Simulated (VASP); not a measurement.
Runs of VASP 6.6.1 on Si3Cl. The structure is that of space group Fm-3m (No. 225), or close to it. The cells are those of the table. 

| task | cell | k mesh | gap on the mesh (eV) | pressure (GPa) | relaxed volume (Å³/atom) |
| --- | --- | --- | --- | --- | --- |
| single point | a = 4.493 Å, angles 60.0°, 4 atoms | 4 × 4 × 4 | none | -0.1 | - |
| single point | a = 4.849 Å, angles 60.0°, 4 atoms | 4 × 4 × 4 | none | -9.4 | - |
| relaxation of cell and atoms | relaxed from a = 4.493 Å, angles 60.0°, 4 atoms | 6 × 6 × 6 | - | 0.1 | (b) |
| relaxation of cell and atoms | relaxed from a = 4.849 Å, angles 60.0°, 4 atoms | 4 × 4 × 4 | - | 0.0 | (a) |
| single point | a = 4.536 Å, angles 60.0°, 4 atoms | 6 × 6 × 6 | none | 0.2 | - |

Alike in all rows: level PBE; potentials or basis VASP PAW PBE potentials, release 64 (Si, Cl); no spin polarisation; cutoff (eV) 500; smearing gaussian 0.1 eV.

Task: Fill in the values left out.

Result: (a) 16.01; (b) 16.52.

Caveats: some runs use coarse meshes; an odd number of electrons without spin polarisation forces a metal (at least some runs); a magnetic or distorted state may lie lower (at least some runs); the highest band isn't always empty, so the run may have too few bands (at least some runs); the volume moved by over 15 % at a fixed basis, so the end points are rough (at least some runs).

A gap of «none» marks levels without a gap at the run's occupations.

Wall-clock times with 4 atoms in the input: PBE single point (3 runs), 16 to 29 s each; PBE cell relaxation (2 runs), 52 to 62 s each. They ran on one MPI rank of Intel Xeon 8259CL. Launch command: `mpirun -np 1 vasp_std > vasp.out`. This isn't a like-for-like benchmark. The hosts were shared with other jobs, which can slow a run.

Follow-up:

There is a warning in the output of one of the VASP runs behind these results (Si3Cl, PBE, 4×4×4 mesh):

```
Your highest band is occupied at some k-points! Unless you are
performing a calculation for an insulator or semiconductor, without
unoccupied bands, you have included TOO FEW BANDS!! Please increase
the parameter NBANDS in file INCAR to ensure that the highest band
is unoccupied at all k-points. It is always recommended to include
a few unoccupied bands to accelerate the convergence of
molecular-dynamics runs (even for insulators or semiconductors),
since the presence of unoccupied bands improves wavefunction
prediction and helps to suppress 'band-crossings'.
```

With 13 bands the highest one wasn't always empty. A run without an empty band can't tell whether further states should be occupied, and if they should, its results are off.

The run was repeated with this line in the INCAR, all else as before:

```
NBANDS = 19
```

The warning no longer appears.

|  | first run | second run |
| --- | --- | --- |
| relaxed volume per atom (Å³) | 16.01 | 16.01 |

Here the values hardly move, which could only be known by checking.

Both runs used VASP 6.6.1, the later one in a build with local bug fixes. The second took 29 s on one core of an Intel Xeon 6975P-C, on a shared host.
